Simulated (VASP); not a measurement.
A run of VASP 6.6.1 is set up as follows.

The input INCAR:

```
SYSTEM = Te3As5
PREC = Accurate
ENCUT = 600
EDIFF = 1E-6
ISMEAR = 0
SIGMA = 0.1
LREAL = .False.
LASPH = .True.
NELM = 60
ALGO = Normal
ISIF = 3
LWAVE = .False.
LCHARG = .False.
GGA = PE
IBRION = 2
NSW = 90
EDIFFG = -0.04
```

The input KPOINTS:

```
regular mesh
0
Gamma
  4 4 4
  0 0 0
```

Contents of POSCAR:

```
Te3As5
1.0
    6.0388510700      0.0000000000      0.0000000000
    0.0000000000      6.0388510700      0.0000000000
    0.0000000000      0.0000000000      6.0388510700
Te As
3 5
Direct
    0.5000000000      0.0000000000      0.0000000000
    0.0000000000      0.5000000000      0.0000000000
    0.0000000000      0.0000000000      0.5000000000
    0.0000000000      0.5000000000      0.5000000000
    0.5000000000      0.0000000000      0.5000000000
    0.5000000000      0.5000000000      0.0000000000
    0.0000000000      0.0000000000      0.0000000000
    0.5000000000      0.5000000000      0.5000000000
```

Potentials or basis: VASP PAW PBE potentials, release 64 (Te, As).

Command:

```console
$ cat potpaw_PBE.64/Te/POTCAR potpaw_PBE.64/As/POTCAR > POTCAR
$ mpirun -np 1 vasp_std > vasp.out
```

(1) Estimate the relaxed volume.

(2) What does it give for the space group after relaxing (to 0.05 Å)?

(3) What does it give for the relaxed cell?

Results:

(1) 24.73 Å³/atom.

(2) Pm-3m (No. 221).

(3) a = 5.827 Å, b = 5.827 Å, c = 5.827 Å, α = 90.00°, β = 90.00°, γ = 90.00°.

Run time: the PBE cell relaxation behind this (8 atoms in its input) needed 3.4 min of wall time on one MPI rank of Intel Xeon 6975P-C. The host was shared with other jobs, which can slow a run.

A closer look at the VASP input:

The output of the VASP run above holds a warning:

```
Your highest band is occupied at some k-points! Unless you are
performing a calculation for an insulator or semiconductor, without
unoccupied bands, you have included TOO FEW BANDS!! Please increase
the parameter NBANDS in file INCAR to ensure that the highest band
is unoccupied at all k-points. It is always recommended to include
a few unoccupied bands to accelerate the convergence of
molecular-dynamics runs (even for insulators or semiconductors),
since the presence of unoccupied bands improves wavefunction
prediction and helps to suppress 'band-crossings'.
```

With 26 bands the highest one wasn't always empty. A run without an empty band can't tell whether further states should be occupied, and if they should, its results are off.

The run was repeated with this line in the INCAR, and nothing else changed:

```
NBANDS = 37
```

The warning no longer appears.

|  | first run | second run |
| --- | --- | --- |
| energy per atom, σ → 0 (eV) | -3.9789 | -3.9876 |
| relaxed volume per atom (Å³) | 24.73 | 24.73 |
| relaxed length of the first cell vector (Å) | 5.827 | 5.827 |

With the change the energy per atom falls by 0.0087 eV. As far as this setting goes, the second run's values are the better ones. But the second run ends far from its input cell, whose plane waves it kept, so it should be relaxed again from there. The other settings and the input cell are as before, and weren't tested.

Both runs used VASP 6.6.1, the later one in a build with local bug fixes that don't change this comparison. The second took 224 s on one core of an Intel Xeon Platinum 8375C, on a shared host.
